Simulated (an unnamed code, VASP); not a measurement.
# Cross-check of ZrSeS between VASP and the unnamed code, part 2 of 2

Wanted: the spread between two codes on one cell, functional and k mesh. The cell is taken from a series of runs on this material, whose earlier steps may have relaxed, scaled, displaced or heated it; both programs get it as it stands.

VASP 6.6.1 and the unnamed code.

So far: Starting point; VASP: zone-centre phonons, PBEsol.

## Step 3: unnamed code: zone-centre phonons, PBEsol

Level of this step: the unnamed code beside VASP: Kohn-Sham DFT, plane waves, PBEsol (unnamed code).

The unnamed code runs on its PAW soft_1 files.

The same cell, functional and mesh now go to the unnamed code, which takes its cutoff from its data sets.

Contents of input.yaml:

```yaml
crystal:
  lattice:
    - [3.685334151, 0.0, 0.0]
    - [-1.8426670755, 3.1915929962, 0.0]
    - [0.0, 0.0, 30.0]
  atoms:
    - { symbol: Zr, position: [0.0, 0.0, 0.3349282258] }
    - { symbol: S, position: [0.3333333333, 0.6666666667, 0.3812583963] }
    - { symbol: Se, position: [0.6666666667, 0.3333333333, 0.2804800446] }
  periodic: [true, true, false]
kpoints:
  mp_grid: { grid: [12, 12, 1] }
hamiltonian:
  xc: pbesol
  pseudopotentials: { kind: paw, paw: { folder: soft_1 }, xc_functional: pbe }
scf:
  occupations: { method: fixed }
output:
  eigenvalues: true
phonons:
  method: dfpt
```

On the command line:

```sh
> dft run input.yaml --threads 4 --pin off --max-ram 16384MiB --backend cpu --events-out ev --progress --plain --runs-dir out
```

Numbers of over 12 decimals in the logs are rounded to 6 here.

What it wrote:

```text
Engine: dft, aarch64-unknown-linux-gnu
Pseudopotentials: kind: paw
Pseudopotential: Zr, paw, valence charge 12, recommended cutoff 420 eV (normal), soft_1/Zr.paw
Pseudopotential: S, paw, valence charge 6, recommended cutoff 420 eV (normal), soft_1/S.paw
Pseudopotential: Se, paw, valence charge 16, recommended cutoff 420 eV (normal), soft_1/Se.paw
Functional definition: PBEsol
  exchange = pbesol_x
  correlation = pbesol_c
Crystal: 3 atoms, lattice volume = 352.863 Å³
Basis set: ecut = 420 eV, 6905 PW (Γ), exchange–correlation on 50×50×432 points (8 copies of the dense FFT grid, shifted against one another)
Bands: 21, of which v1, the nominal top of the filled ones, is band 17 counted from 1 (16 counted from 0)
Symmetry: 6 space group operations
k-points: 43 of 144 (irreducible under 2 space group operations, time reversal used)
Non-local potential: Zr, projectors of the file, l = 0: 3, l = 1: 2, l = 2: 2, l = 3: 1
Non-local potential: S, projectors of the file, l = 0: 2, l = 1: 2, l = 2: 1
Non-local potential: Se, projectors of the file, l = 0: 2, l = 1: 2, l = 2: 3, l = 3: 1
PAW form: soft (Blöchl's): semilocal exchange-correlation on the pseudo side does not see the compensation charge
PAW frozen core: Zr, regenerated for the run's functional, and the local potential with it (the file was generated under x = pbe(κ = 0.804, μ = 0.219515), c = pbe(β = 0.066725))
PAW frozen core: S, regenerated for the run's functional, and the local potential with it (the file was generated under x = pbe(κ = 0.804, μ = 0.219515), c = pbe(β = 0.066725))
PAW frozen core: Se, regenerated for the run's functional, and the local potential with it (the file was generated under x = pbe(κ = 0.804, μ = 0.219515), c = pbe(β = 0.066725))
PAW one-centre angular grid: Zr, 590 points (default); XC on 64 Gauss nodes
PAW one-centre angular grid: S, 110 points (default); XC on 64 Gauss nodes
PAW one-centre angular grid: Se, 590 points (default); XC on 64 Gauss nodes
Initial density: superposition of atomic densities (neutral atoms: chi_scale 0, normalization atom)
Initial wavefunctions: pseudopotential atomic-orbital guess
Functional: x = pbesol(κ = 0.804, μ = 0.123457), c = pbesol(β = 0.046)
SCF iter   1: F=—  HF=-10442.752225 eV  |F-HF|=—  |Δ(HF+E_count)|=         —  Δρ=1.92e-2  dr2=2.04e0  ethr=3.10e-3  ⟨swp⟩=7.5  Hψ=5307  notcnv=0  defer=83
preconditioner: auto → none  [insulator: Δε(μ)=1.204 eV  Ē_g=8.253 eV  n_scr=16 (ndim 8)  ℏωp=7.9 eV  f_vac=0.765  ε∞_Penn≈1.9]
SCF iter   2: F=—  HF=-10442.170771 eV  |F-HF|=—  |Δ(HF+E_count)|=   5.81e-1  Δρ=8.96e-3  dr2=3.77e-1  ethr=3.10e-3  ⟨swp⟩=4.5  Hψ=2554  notcnv=0  defer=81
SCF iter   3: F=—  HF=-10442.152292 eV  |F-HF|=—  |Δ(HF+E_count)|=   1.85e-2  Δρ=5.42e-3  dr2=3.05e-1  ethr=1.11e-3  ⟨swp⟩=4.1  Hψ=1806  notcnv=0  defer=86
SCF iter   4: F=—  HF=-10442.110058 eV  |F-HF|=—  |Δ(HF+E_count)|=   4.22e-2  Δρ=2.86e-3  dr2=7.15e-2  ethr=8.98e-4  ⟨swp⟩=3.7  Hψ=1418  notcnv=0  defer=86
SCF iter   5: F=—  HF=-10442.121769 eV  |F-HF|=—  |Δ(HF+E_count)|=   1.17e-2  Δρ=2.43e-3  dr2=1.93e-1  ethr=2.10e-4  ⟨swp⟩=4.1  Hψ=1824  notcnv=0  defer=86  recentre
SCF iter   6: F=—  HF=-10442.103109 eV  |F-HF|=—  |Δ(HF+E_count)|=   1.87e-2  Δρ=9.20e-4  dr2=8.46e-3  ethr=2.10e-4  ⟨swp⟩=3.7  Hψ=1537  notcnv=0  defer=86
SCF iter   7: F=—  HF=-10442.102279 eV  |F-HF|=—  |Δ(HF+E_count)|=   8.30e-4  Δρ=1.89e-4  dr2=1.63e-4  ethr=2.49e-5  ⟨swp⟩=3.1  Hψ=1527  notcnv=0  defer=86
SCF iter   8: F=—  HF=-10442.102288 eV  |F-HF|=—  |Δ(HF+E_count)|=   9.22e-6  Δρ=6.10e-5  dr2=2.32e-5  ethr=4.79e-7  ⟨swp⟩=3.7  Hψ=2155  notcnv=0  defer=86
SCF iter   9: F=—  HF=-10442.102288 eV  |F-HF|=—  |Δ(HF+E_count)|=   6.02e-9  Δρ=1.81e-5  dr2=9.04e-7  ethr=6.83e-8  ⟨swp⟩=3.0  Hψ=1468  notcnv=0  defer=86
SCF iter  10: F=—  HF=-10442.102362 eV  |F-HF|=—  |Δ(HF+E_count)|=   7.41e-5  Δρ=3.81e-6  dr2=1.49e-7  ethr=2.66e-9  ⟨swp⟩=3.6  Hψ=1773  notcnv=0  defer=84
SCF iter  11: F=—  HF=-10442.102362 eV  |F-HF|=—  |Δ(HF+E_count)|=   9.76e-9  Δρ=1.08e-6  dr2=3.36e-9  ethr=4.38e-10  ⟨swp⟩=3.2  Hψ=1609  notcnv=0  defer=84
SCF iter  12: F=—  HF=-10442.102362 eV  |F-HF|=—  |Δ(HF+E_count)|=   1.72e-9  Δρ=2.63e-7  dr2=2.32e-10  ethr=9.90e-12  ⟨swp⟩=3.2  Hψ=1796  notcnv=0  defer=84
SCF iter  13: F=—  HF=-10442.102362 eV  |F-HF|=—  |Δ(HF+E_count)|=  1.42e-10  Δρ=9.91e-8  dr2=2.20e-10  ethr=1.00e-12  ⟨swp⟩=20.3  Hψ=9013  notcnv=0
SCF iter  14: F=-10442.102362 eV  HF=-10442.102362 eV  |F-HF|=2.18e-11  |Δ(HF+E_count)|=  3.64e-11  Δρ=2.80e-8  dr2=3.62e-12  ethr=1.00e-12  ⟨swp⟩=7.7  Hψ=5264  notcnv=0
SCF 1 converged in 14 iterations: F = -10442.102362 eV  dr2 = 3.62e-12
  greatest PAW one-centre occupation: 1.000 electrons in one spin orbital (limit 2), on the Se atom at site 2 (counted from 0), in its partial waves of l = 2
DFPT response loops at Γ: preconditioner auto → none (the input reference at scf.mixing.eps_inf says where Resta's filter doesn't serve); β = 0.50; Broyden in place of MSR1
SCF converged after 14 iterations
Free energy (F): -10442.102362 eV
Harris-Foulkes:  -10442.102362 eV  (|F-HF|=2.18e-11)
Internal energy: -10442.102362 eV  (E = F + TS)
E sigma→0 (E₀):  -10442.102362 eV
Fermi energy:    -5.784075 eV
--- Per-component energies (eV) ---
  E_band       = -1003.805849
  E_kinetic    = 532.405260
  E_local      = -57408.075548  (includes V_loc(G=0)·N_el)
  E_nonlocal   = -243.688850
  E_hartree    = 28382.558832
  E_xc         = -326.718014
  E_vxc        = -355.791071  (∫ρ·V_xc dr)
  E_paw        = -5587.944564  (= ΣΔE_a)
  E_vpaw       = -293.773024  (= ΣTr[D̂ρ^β])
  E_aug_tail   = -0.000397  (compensation charges beyond the density's cutoff)
  E_ewald      = 24208.124796
  E_core_change = 1.236122  (= ΣΔE_core)
  E_smearing   = -0.000000  (= −TS)
  E_closure    = 0.000000  (closes the sum)
  Σ components = -10442.102362   (vs F -10442.102362, Δ=0.00e0)
--- Band table (eV; the first three rows and the last of 43) ---
  k-point 0: bands = [... 13 lower, -8.7145, -7.0440, -5.7841, -5.7841, -4.5881, -4.5881, -3.8033, -0.9779]
  k-point 1: bands = [... 13 lower, -8.6771, -6.8826, -6.3420, -6.0402, -4.5059, -4.2941, -3.6568, -1.4260]
  k-point 2: bands = [... 13 lower, -8.5889, -7.4276, -6.5780, -6.4451, -4.6090, -3.7939, -3.3662, -1.8407]
  k-point 42: bands = [... 13 lower, -8.7139, -8.2212, -8.0546, -7.2653, -4.0505, -3.5106, -2.7295, -1.5642]
--- Phonons (Γ-DFPT): 6 representative perturbations + reference, on 43 of 144 k-points (Σ response iterations 28) ---
  k mesh reduced under 2 symmetry operations, with k and −k counted as one. Each operation leaves every solved perturbation unchanged. A smaller set is not used because it would not reduce the number of displacements times k-points to solve
  ASR residual: 5.051e-5 → 0.000e0 eV/Å²; symmetrization residual: 2.069e-5 eV/Å²
  ASR residual per site (eV/Å²): 2.36e-5 5.05e-5 1.25e-5
  Γ frequencies (cm⁻¹): 0.00 0.00 0.00 116.59 116.59 223.06 223.06 227.61 319.45
  non-analytic LO–TO correction: not included (Born effective charges unavailable; polar crystals: no LO–TO splitting at Γ)
```

It took 83 s on 4 threads of Arm Neoverse V1, shared host; peak memory 1.5 GiB.

Reading the cycles: dr2 is the Hartree energy of the density residual (eV), the measure of convergence; HF is the Harris–Foulkes estimate of the energy, which meets the free energy F at convergence.

## Step 4: Differences

Known differences besides the potentials themselves: fixed occupations in the unnamed code, narrow Gaussian smearing in VASP; the unnamed code cuts the interaction across the vacuum, VASP repeats the sheet with a dipole correction (LDIPOL); the data sets hold 34 valence electrons in the unnamed code (on its PAW soft_1 files) and 24 in VASP; the cutoff is 420 eV in the unnamed code and 500 eV in VASP; the unnamed code makes its cores anew for this functional, VASP keeps those of its PBE data sets. Total energies have different zeros and are not compared.

The two programs side by side:

| quantity | unnamed code | VASP | difference |
| --- | --- | --- | --- |
| frequency 1 of the sorted lists (cm⁻¹) | 0.0 | -199.8 | +199.8 |

That frequency is where the two lists differ most. Here are all the zone-centre modes by rising frequency (cm⁻¹; imaginary ones negative). Three are rigid translations and should lie at zero:

| program | modes |
| --- | --- |
| unnamed code | 0.0, 0.0, 0.0, 116.6, 116.6, 223.1, 223.1, 227.6, 319.4 |
| VASP | -199.8, -0.5, -0.5, 118.0, 118.0, 223.7, 223.7, 242.1, 368.8 |

Not compared: the zone-centre modes one by one (VASP has an acoustic mode far from zero). Where the cell holds vacuum, a pressure given here is an average over it and none of the material.

## Step 5: Results

```json
{
  "difference in frequency 1 of the sorted lists (zone-centre phonons, PBEsol)": "200 cm⁻¹"
}
```

**Reading.** The difference in frequency 1 of the sorted lists is 200 cm⁻¹ (zone-centre phonons, PBEsol). The data sets hold unlike numbers of valence electrons (34 in the unnamed code and 24 in VASP), so part of the differences may come from the potentials. What causes the difference of the zone-centre phonons, PBEsol pair stays open here. VASP runs on this material, other cells and data sets included, that failed, so that no pair exists: zone-centre phonons, PBEsol (timeout). How closely two codes agree says nothing of how well the functional describes the real material.

## Correction: the dipole correction in a response run

The run discussed here is shown in an earlier part, not in this one.

The input of VASP's phonon run of ZrSeS at PBEsol with 117.62 Å³ of cell an atom combines linear response (IBRION = 8) with the dipole correction (LDIPOL). VASP doesn't warn of that, but in this version the combination can spoil the modes that move atoms along the normal. The modes show it: a free slab can be moved in any direction at no cost, so three of them must be zero, yet only two lie within 10 cm⁻¹ of zero.

The rerun leaves the dipole correction out. Changes to INCAR:

```diff
-LDIPOL = .TRUE.
-IDIPOL = 3
-DIPOL = 0.5 0.5 0.332
-LVHAR = .TRUE.
-KPAR = 2
+KPAR = 8
```

KPAR shares the k points among the ranks. Before and after:

| run | LDIPOL |
| --- | --- |
| first run | on |
| rerun | off |
| finite displacements | on |

The modes in cm⁻¹, with imaginary ones negative and each column sorted, so that a row need not be the same vibration throughout:

| no. | first run | rerun | finite displacements | unnamed code, unchanged |
| --- | --- | --- | --- | --- |
| 1 | -199.8 | 0.0 | -0.1 | 0.0 |
| 2 | -0.5 | 0.0 | -0.1 | 0.0 |
| 3 | -0.5 | 0.0 | 0.0 | 0.0 |
| 4 | 118.0 | 117.5 | 117.5 | 116.6 |
| 5 | 118.0 | 117.5 | 117.5 | 116.6 |
| 6 | 223.7 | 223.6 | 223.6 | 223.1 |
| 7 | 223.7 | 223.6 | 223.6 | 223.1 |
| 8 | 242.1 | 228.1 | 228.1 | 227.6 |
| 9 | 368.8 | 319.4 | 320.0 | 319.4 |

Finite displacements (IBRION = 6) are an independent check, and do work with the dipole correction. Row by row, the rerun and that check differ by at most 0.6 cm⁻¹. The first run was on 2 MPI ranks of AMD EPYC 7R43 (Zen 3), shared host. The new runs used another build of VASP 6.6.1, on 8 MPI ranks of AMD EPYC (Zen 5) in a virtual machine, shared host.

Row by row, the first run and the rerun differ most at no. 1 (-199.8 against 0.0 cm⁻¹), no. 8 (242.1 against 228.1 cm⁻¹) and no. 9 (368.8 against 319.4 cm⁻¹). Row by row, the rerun and the unnamed code differ by at most 1.0 cm⁻¹. The new values replace the first ones. The other numbers above are still those of the first settings.

[Lines on the potential files, build, host, timing and source positions are cut from VASP's logs without a mark.]

[Logs are printed without paths, hosts, clocks, repeated set-up lines and the standing remarks that a program may print on its own settings, such as how far it seeks lower states.]

[Hosts, paths, dates, database ids (printed as entryN), source tags and the programs' standing remarks are cut or masked in the printed files.]

[VASP runs that did not converge can be left out without a line of their own.]
